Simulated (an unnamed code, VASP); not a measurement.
# Two plane-wave programs on Re

INCAR

```
PREC     = Accurate       # precision mode
ENCUT    = 600            # plane-wave cutoff, eV
EDIFF    = 1E-6           # SCF threshold, eV
ISMEAR   = -1             # smearing method
SIGMA    = 0.05           # smearing width, eV
LREAL    = False          # projectors in reciprocal space
LASPH    = True           # aspherical terms in the spheres
NELM     = 60             # most SCF steps
ALGO     = Normal         # electronic algorithm
ISIF     = 3              # what is computed and relaxed
LWAVE    = False          # write WAVECAR
LCHARG   = False          # write CHGCAR
GGA      = B5             # functional
ALDAX    = 1.0          
AGGAX    = 1.0          
AGGAC    = 1.0          
ALDAC    = 0.0          
IVDW     = 13             # dispersion correction
VDW_S6   = 1.0          
VDW_S8   = 2.34076671   
VDW_A1   = 0.44488865   
VDW_A2   = 4.0933009    
IBRION   = 2              # ionic algorithm
NSW      = 60             # ionic steps
EDIFFG   = -0.01          # ionic threshold
```

File KPOINTS:

```
Automatic mesh
0
Gamma
  11 11 3
```

The input POSCAR:

```
Re
1.0
    2.7663873939      0.0000000000      0.0000000000
   -1.3831936969      2.3957617598      0.0000000000
    0.0000000000      0.0000000000      8.9388451600
Re
4
Direct
    0.6666666667      0.3333333333      0.7500000000
    0.0000000000      0.0000000000      0.5000000000
    0.3333333333      0.6666666667      0.2500000000
    0.0000000000      0.0000000000      0.0000000000
```

The input input.yaml:

```yaml
crystal:
  lattice:
    - [2.7663873939, 0.0, 0.0]
    - [-1.3831936969, 2.3957617598, 0.0]
    - [0.0, 0.0, 8.93884516]
  atoms:
    - { symbol: Re, position: [0.6666666667, 0.3333333333, 0.75] }
    - { symbol: Re, position: [0.0, 0.0, 0.5] }
    - { symbol: Re, position: [0.3333333333, 0.6666666667, 0.25] }
    - { symbol: Re, position: [0.0, 0.0, 0.0] }
hamiltonian:
  xc: blyp
  pseudopotentials: { kind: paw }
  dispersion: d4
kpoints:
  mp_grid: { grid: [11, 11, 3] }
scf:
  occupations: { method: fermi_dirac, width: 0.05 }
output:
  forces: true
  stress: true
  write_density: true
  write_potential: true
  elf: true
  volumetric_format: npy
relax:
  f_tol: 0.01
  max_steps: 40
  cell: { stress_tol: 0.05 }
```

Alike in both runs: task relaxation of cell and atoms; functional BLYP; dispersion D4; k mesh 11 × 11 × 3; occupations fermi-dirac, width 0.05 eV; no spin polarisation.

|  | VASP | unnamed code |
| --- | --- | --- |
| version | VASP 6.6.1 | unnamed code |
| potentials or method | VASP PAW PBE potentials, release 64 (Re) | unnamed-code PAW |
| plane-wave cutoff (eV) | 600 | 420 |
| valence electrons in the cell | 28 | 60 |

|  | VASP | unnamed code | unnamed code less VASP |
| --- | --- | --- | --- |
| gap on the k mesh at the Fermi level, each at its own relaxed structure (eV) | none | none | - |
| relaxed volume (Å³/atom) | 15.01 | 14.92 | -0.091 |
| relaxed cell length with the largest relative difference (Å) | 8.974 | 8.956 | -0.0187 |

VASP's potentials were made for PBE, not for BLYP. A gap of «none» marks a metal or a gap that the smearing closes. VASP's potentials hold 28 valence electrons a cell and the unnamed code's 60, so a difference there can come from the potentials and not from the codes.

Neither program's run includes spin-orbit coupling. Noted on VASP's run: too few bands were computed for a metal, which may touch its energy and stress. Noted on the unnamed code's run: the plane-wave basis is chosen anew once the cell has moved, so the energies of steps on either side of that aren't comparable.

Cost of the runs:

- unnamed code: 4.8 s of wall time on 2 threads of an Intel Xeon 6975P-C (Granite Rapids), started by `dft run input.yaml --threads 2 --pin off --max-ram 5632MiB --backend cpu --events-out ev --progress --plain --runs-dir out`.

Each run was timed once on a shared host, so it is rough. The unnamed code's time covers its whole relaxation, of 5 steps. The unnamed code was a development build. These times show the scale of the cost.

Follow-up:

The output of the VASP run above holds a warning:

```
Your highest band is occupied at some k-points! Unless you are
performing a calculation for an insulator or semiconductor, without
unoccupied bands, you have included TOO FEW BANDS!! Please increase
the parameter NBANDS in file INCAR to ensure that the highest band
is unoccupied at all k-points. It is always recommended to include
a few unoccupied bands to accelerate the convergence of
molecular-dynamics runs (even for insulators or semiconductors),
since the presence of unoccupied bands improves wavefunction
prediction and helps to suppress 'band-crossings'.
```

With 18 bands the highest one wasn't always empty. A run without an empty band can't tell whether further states should be occupied, and if they should, its results are off.

So the calculation was run again with this line in the INCAR, and nothing else changed:

```
NBANDS = 26
```

The warning no longer appears.

|  | first run | second run |
| --- | --- | --- |
| relaxed volume per atom (Å³) | 15.01 | 15.02 |
| relaxed length of the third cell vector (Å) | 8.974 | 8.974 |

Here the values hardly move, which could only be known by checking.

Both runs used VASP 6.6.1, the later one in a build with local bug fixes.
